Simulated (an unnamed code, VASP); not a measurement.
# Cross-check of ZnAg (Ag-Zn-Zn-Ag stack, (100) layers) between VASP and the unnamed code, part 3 of 3

Aim: how closely do two programs agree when they are given the same cell, functional and k mesh? The cell is taken from a series of runs on this material, whose earlier steps may have relaxed, scaled, displaced or heated it; both programs get it as it stands.

VASP 6.6.1 and the unnamed code.

So far: The structure; the unnamed code: zone-centre phonons, PBEsol; VASP: zone-centre phonons, PBEsol.

## Step 3: VASP: zone-centre phonons, PBEsol (continued)

Level of this step: PBEsol; plane waves and PAW (Ag, Zn) (VASP).

Numbers of over 12 decimals in the logs are rounded to 6 here.

From OUTCAR (step 3):

```text
ion  position               nearest neighbor table
   1  0.000  0.000  0.159-   3 2.72   3 2.72   3 2.72   3 2.72
   2  0.500  0.500  0.316-   4 2.72   4 2.72   4 2.72   4 2.72
   3  0.500  0.500  0.212-   4 2.67   4 2.67   4 2.67   4 2.67   1 2.72   1 2.72   1 2.72   1 2.72

  LATTYP: Found a simple tetragonal cell.
 ALAT       =     2.7662764227
 C/A-ratio  =    12.8611132645

 Subroutine GETGRP returns: Found 16 space group operations
 (whereof  8 operations were pure point group operations)

The static configuration has the point symmetry C_4v.
 The point group associated with its full space group is D_4h.

 Found     10 irreducible k-points:

   k-points           NKPTS =     10   k-points in BZ     NKDIM =     10   number of bands    NBANDS=     29

   dimension x,y,z NGX =    20 NGY =   20 NGZ =  270
   dimension x,y,z NGXF=    40 NGYF=   40 NGZF=  540

   ENCUT  =  500.0 eV  36.75 Ry    6.06 a.u.   5.04  5.04 64.87*2*pi/ulx,y,z

   NELECT =      46.0000    total number of electrons

 k-points in reciprocal lattice and weights: Automatic mesh
   0.00000000  0.00000000  0.00000000       0.028
   0.16666667  0.00000000  0.00000000       0.111
   0.33333333  0.00000000  0.00000000       0.111
   0.50000000  0.00000000  0.00000000       0.056
   0.16666667  0.16666667  0.00000000       0.111
   0.33333333  0.16666667  0.00000000       0.222
   0.50000000  0.16666667  0.00000000       0.111
   0.33333333  0.33333333  0.00000000       0.111
   0.50000000  0.33333333  0.00000000       0.111
   0.50000000  0.50000000  0.00000000       0.028

 dipolmoment           0.000000      0.000000     -0.000000 electrons x Angstroem

 average (electrostatic) potential at core
       1 -81.2343       2 -81.2343       3 -41.9866       4 -41.9866

  Total       -0.3885825     -0.3885825      0.9129819      0.0000000      0.0000000      0.0000000
  in kB       -2.2868016     -2.2868016      5.3728838      0.0000000      0.0000000      0.0000000
  external PRESSURE =       0.2664269 kB  Pullay stress =       0.0000000 kB

  energy-cutoff  :      500.00
  volume of cell :      272.25
      direct lattice vectors                 reciprocal lattice vectors
     2.766276423  0.000000000  0.000000000     0.361496773  0.000000000  0.000000000
     0.000000000  2.766276423  0.000000000     0.000000000  0.361496773  0.000000000
     0.000000000  0.000000000 35.577394393     0.000000000  0.000000000  0.028107736

 POSITION                                       TOTAL-FORCE (eV/Angst)
 -----------------------------------------------------------------------------------
      0.00000      0.00000      5.64187        -0.000000      0.000000     -0.008523
      1.38314      1.38314     11.24683         0.000000     -0.000000      0.008523
      1.38314      1.38314      7.53255        -0.000000      0.000000     -0.482791
      0.00000      0.00000      9.35615         0.000000      0.000000      0.482791
 -----------------------------------------------------------------------------------
    total drift:                               -0.000000      0.000000     -0.000083

 Eigenvectors and eigenvalues of the dynamical matrix
 ----------------------------------------------------

   1 f  =    6.348839 THz    39.890929 2PiTHz  211.774460 cm-1    26.256675 meV
             X         Y         Z           dx          dy          dz
      0.000000  0.000000  5.641873    -0.000000    0.000000   -0.704361
      1.383138  1.383138 11.246827     0.000000   -0.000000   -0.704361
      1.383138  1.383138  7.532547     0.000000   -0.000000    0.062257
      0.000000  0.000000  9.356153    -0.000000    0.000000    0.062257

   2 f  =    5.390896 THz    33.871999 2PiTHz  179.820939 cm-1    22.294945 meV
             X         Y         Z           dx          dy          dz
      0.000000  0.000000  5.641873    -0.000000    0.000000   -0.253735
      1.383138  1.383138 11.246827     0.000000   -0.000000    0.253735
      1.383138  1.383138  7.532547     0.000000   -0.000000    0.660014
      0.000000  0.000000  9.356153    -0.000000    0.000000   -0.660014

   3 f  =    3.623384 THz    22.766394 2PiTHz  120.863086 cm-1    14.985106 meV
             X         Y         Z           dx          dy          dz
      0.000000  0.000000  5.641873     0.233195   -0.134732    0.000000
      1.383138  1.383138 11.246827    -0.233195    0.134732   -0.000000
      1.383138  1.383138  7.532547    -0.566114    0.327081    0.000000
      0.000000  0.000000  9.356153     0.566114   -0.327081   -0.000000

   4 f  =    3.623384 THz    22.766394 2PiTHz  120.863086 cm-1    14.985106 meV
             X         Y         Z           dx          dy          dz
      0.000000  0.000000  5.641873     0.134732    0.233195   -0.000000
      1.383138  1.383138 11.246827    -0.134732   -0.233195   -0.000000
      1.383138  1.383138  7.532547    -0.327081   -0.566114   -0.000000
      0.000000  0.000000  9.356153     0.327081    0.566114    0.000000

   5 f  =    2.810707 THz    17.660193 2PiTHz   93.755094 cm-1    11.624145 meV
             X         Y         Z           dx          dy          dz
      0.000000  0.000000  5.641873    -0.397916    0.203880    0.000000
      1.383138  1.383138 11.246827    -0.397916    0.203880   -0.000000
      1.383138  1.383138  7.532547     0.487540   -0.249800    0.000000
      0.000000  0.000000  9.356153     0.487540   -0.249800   -0.000000

   6 f  =    2.810707 THz    17.660193 2PiTHz   93.755094 cm-1    11.624145 meV
             X         Y         Z           dx          dy          dz
      0.000000  0.000000  5.641873    -0.203880   -0.397916   -0.000000
      1.383138  1.383138 11.246827    -0.203880   -0.397916   -0.000000
      1.383138  1.383138  7.532547     0.249800    0.487540   -0.000000
      0.000000  0.000000  9.356153     0.249800    0.487540    0.000000

   7 f  =    2.316874 THz    14.557350 2PiTHz   77.282605 cm-1     9.581818 meV
             X         Y         Z           dx          dy          dz
      0.000000  0.000000  5.641873    -0.000000    0.000000   -0.660014
      1.383138  1.383138 11.246827    -0.000000    0.000000    0.660014
      1.383138  1.383138  7.532547     0.000000   -0.000000   -0.253735
      0.000000  0.000000  9.356153     0.000000   -0.000000    0.253735

   8 f  =    1.222190 THz     7.679245 2PiTHz   40.767864 cm-1     5.054569 meV
             X         Y         Z           dx          dy          dz
      0.000000  0.000000  5.641873     0.005741    0.653784   -0.000000
      1.383138  1.383138 11.246827    -0.005741   -0.653784    0.000000
      1.383138  1.383138  7.532547     0.002365    0.269309    0.000000
      0.000000  0.000000  9.356153    -0.002365   -0.269309   -0.000000

   9 f  =    1.222190 THz     7.679245 2PiTHz   40.767864 cm-1     5.054569 meV
             X         Y         Z           dx          dy          dz
      0.000000  0.000000  5.641873    -0.653784    0.005741    0.000000
      1.383138  1.383138 11.246827     0.653784   -0.005741   -0.000000
      1.383138  1.383138  7.532547    -0.269309    0.002365    0.000000
      0.000000  0.000000  9.356153     0.269309   -0.002365   -0.000000

  10 f/i=    0.064585 THz     0.405798 2PiTHz    2.154317 cm-1     0.267101 meV
             X         Y         Z           dx          dy          dz
      0.000000  0.000000  5.641873     0.510180   -0.199531    0.000000
      1.383138  1.383138 11.246827     0.510180   -0.199531   -0.000000
      1.383138  1.383138  7.532547     0.416394   -0.162851    0.000000
      0.000000  0.000000  9.356153     0.416394   -0.162851   -0.000000

  11 f/i=    0.064585 THz     0.405798 2PiTHz    2.154317 cm-1     0.267101 meV
             X         Y         Z           dx          dy          dz
      0.000000  0.000000  5.641873    -0.199531   -0.510180   -0.000000
      1.383138  1.383138 11.246827    -0.199531   -0.510180    0.000000
      1.383138  1.383138  7.532547    -0.162851   -0.416394    0.000000
      0.000000  0.000000  9.356153    -0.162851   -0.416394   -0.000000

  12 f/i=    6.818985 THz    42.844948 2PiTHz  227.456867 cm-1    28.201045 meV
             X         Y         Z           dx          dy          dz
      0.000000  0.000000  5.641873     0.000000   -0.000000    0.062257
      1.383138  1.383138 11.246827     0.000000   -0.000000    0.062257
      1.383138  1.383138  7.532547     0.000000   -0.000000    0.704361
      0.000000  0.000000  9.356153    -0.000000   -0.000000    0.704361

 ELASTIC MODULI CONTR FROM IONIC RELAXATION (kBar)
 Direction    XX          YY          ZZ          XY          YZ          ZX
 --------------------------------------------------------------------------------
 XX       -5889.3009  -5889.3009  -5303.2510      0.0000      0.0000     -0.0000
 YY       -5889.3009  -5889.3009  -5303.2510      0.0000      0.0000     -0.0000
 ZZ       -5303.2510  -5303.2510  -4790.1768      0.0000      0.0000     -0.0000
 XY           0.0000      0.0000      0.0000      0.0000      0.0000      0.0000
 YZ           0.0000      0.0000      0.0000      0.0000    -37.6653      0.0000
 ZX          -0.0000     -0.0000     -0.0000      0.0000      0.0000    -44.3120
 --------------------------------------------------------------------------------

 vacuum level on the upper side and lower side of the slab         2.484         2.484
```

Energies printed during the response cycles are not total energies of the cell. The PAW data sets were made with PBE, which is usual practice but a small mismatch for other functionals.

## Step 4: Differences

Known differences besides the potentials themselves: the unnamed code cuts the interaction across the vacuum, VASP repeats the sheet with a dipole correction (LDIPOL); VASP's run holds the zone centre alone; the data sets hold 62 valence electrons in the unnamed code (on its PAW soft_1 files) and 46 in VASP; the cutoff is 420 eV in the unnamed code and 500 eV in VASP; the unnamed code makes its cores anew for this functional, VASP keeps those of its PBE data sets. Total energies have different zeros and are not compared.

Both answers:

| quantity | unnamed code | VASP | difference |
| --- | --- | --- | --- |
| frequency 1 of the sorted lists (cm⁻¹) | 0.0 | -227.5 | +227.5 |

That frequency is where the two lists differ most. Here are all the zone-centre modes by rising frequency (cm⁻¹; imaginary ones negative). Three are rigid translations and should lie at zero:

| program | modes |
| --- | --- |
| unnamed code | 0.0, 0.0, 0.0, 40.8, 40.8, 80.4, 95.2, 95.2, 122.6, 122.6, 147.4, 179.7 |
| VASP | -227.5, -2.2, -2.2, 40.8, 40.8, 77.3, 93.8, 93.8, 120.9, 120.9, 179.8, 211.8 |

Not compared: the zone-centre modes one by one (VASP has an acoustic mode far from zero). Where the cell holds vacuum, a pressure given here is an average over it and none of the material.

## Step 5: What came out

```json
{"difference in frequency 1 of the sorted lists (zone-centre phonons, PBEsol)": "227 cm⁻¹"}
```

What this shows: The difference in frequency 1 of the sorted lists is 227 cm⁻¹ (zone-centre phonons, PBEsol). The data sets hold unlike numbers of valence electrons (62 in the unnamed code and 46 in VASP), so part of the differences may come from the potentials. What causes the difference of the zone-centre phonons, PBEsol pair stays open here. How closely two codes agree says nothing of how well the functional describes the real material.

## A fault in the set-up: the dipole correction in a response run

The input of VASP's phonon run of ZnAg at PBEsol combines linear response (IBRION = 8) with the dipole correction (LDIPOL). VASP doesn't warn of that, but in this version the combination can spoil the modes that move atoms along the normal. The modes show it: a free slab can be moved in any direction at no cost, so three of them must be zero, yet only two lie within 10 cm⁻¹ of zero.

The rerun leaves the dipole correction out. Changes to INCAR:

```diff
-LDIPOL = .TRUE.
-IDIPOL = 3
-DIPOL = 0.5 0.5 0.237
-LVHAR = .TRUE.
-KPAR = 2
+KPAR = 4
```

KPAR shares the k points among the ranks. Before and after:

| run | LDIPOL |
| --- | --- |
| first run | on |
| rerun | off |
| finite displacements | on |

The modes in cm⁻¹, with imaginary ones negative and each column sorted, so that a row need not be the same vibration throughout:

| no. | first run | rerun | finite displacements | unnamed code, unchanged |
| --- | --- | --- | --- | --- |
| 1 | -227.5 | -2.2 | -1.5 | 0.0 |
| 2 | -2.2 | -2.2 | -1.5 | 0.0 |
| 3 | -2.2 | -0.1 | -0.2 | 0.0 |
| 4 | 40.8 | 40.8 | 41.3 | 40.8 |
| 5 | 40.8 | 40.8 | 41.3 | 40.8 |
| 6 | 77.3 | 80.5 | 80.6 | 80.4 |
| 7 | 93.8 | 93.8 | 94.5 | 95.2 |
| 8 | 93.8 | 93.8 | 94.5 | 95.2 |
| 9 | 120.9 | 120.9 | 121.6 | 122.6 |
| 10 | 120.9 | 120.9 | 121.6 | 122.6 |
| 11 | 179.8 | 147.6 | 147.8 | 147.4 |
| 12 | 211.8 | 180.1 | 179.8 | 179.7 |

Finite displacements (IBRION = 6) are an independent check, and do work with the dipole correction. Row by row, the rerun and that check differ by at most 0.8 cm⁻¹. Differences are taken before rounding. The first run was on 2 MPI ranks of Intel Xeon Platinum 8375C at 2.90GHz (Ice Lake), shared host. The new runs used another build of VASP 6.6.1, on 4 MPI ranks of AMD EPYC (Zen 4) in a virtual machine, shared host.

Row by row, the first run and the rerun differ most at no. 1 (-227.5 against -2.2 cm⁻¹), no. 11 (179.8 against 147.6 cm⁻¹) and no. 12 (211.8 against 180.1 cm⁻¹). Row by row, the rerun and the unnamed code differ by at most 2.2 cm⁻¹. These values supersede the first ones. Other numbers and conclusions above still rest on the first settings, and may be off too.

[Lines on the potential files, build, host, timing and source positions are cut from VASP's logs without a mark.]

[Logs are printed without paths, hosts, clocks, repeated set-up lines and the standing remarks that a program may print on its own settings, such as how far it seeks lower states.]

[Hosts, paths, dates, database ids (printed as entryN), source tags and the programs' standing remarks are cut or masked in the printed files.]

[VASP runs that did not converge can be left out without a line of their own.]
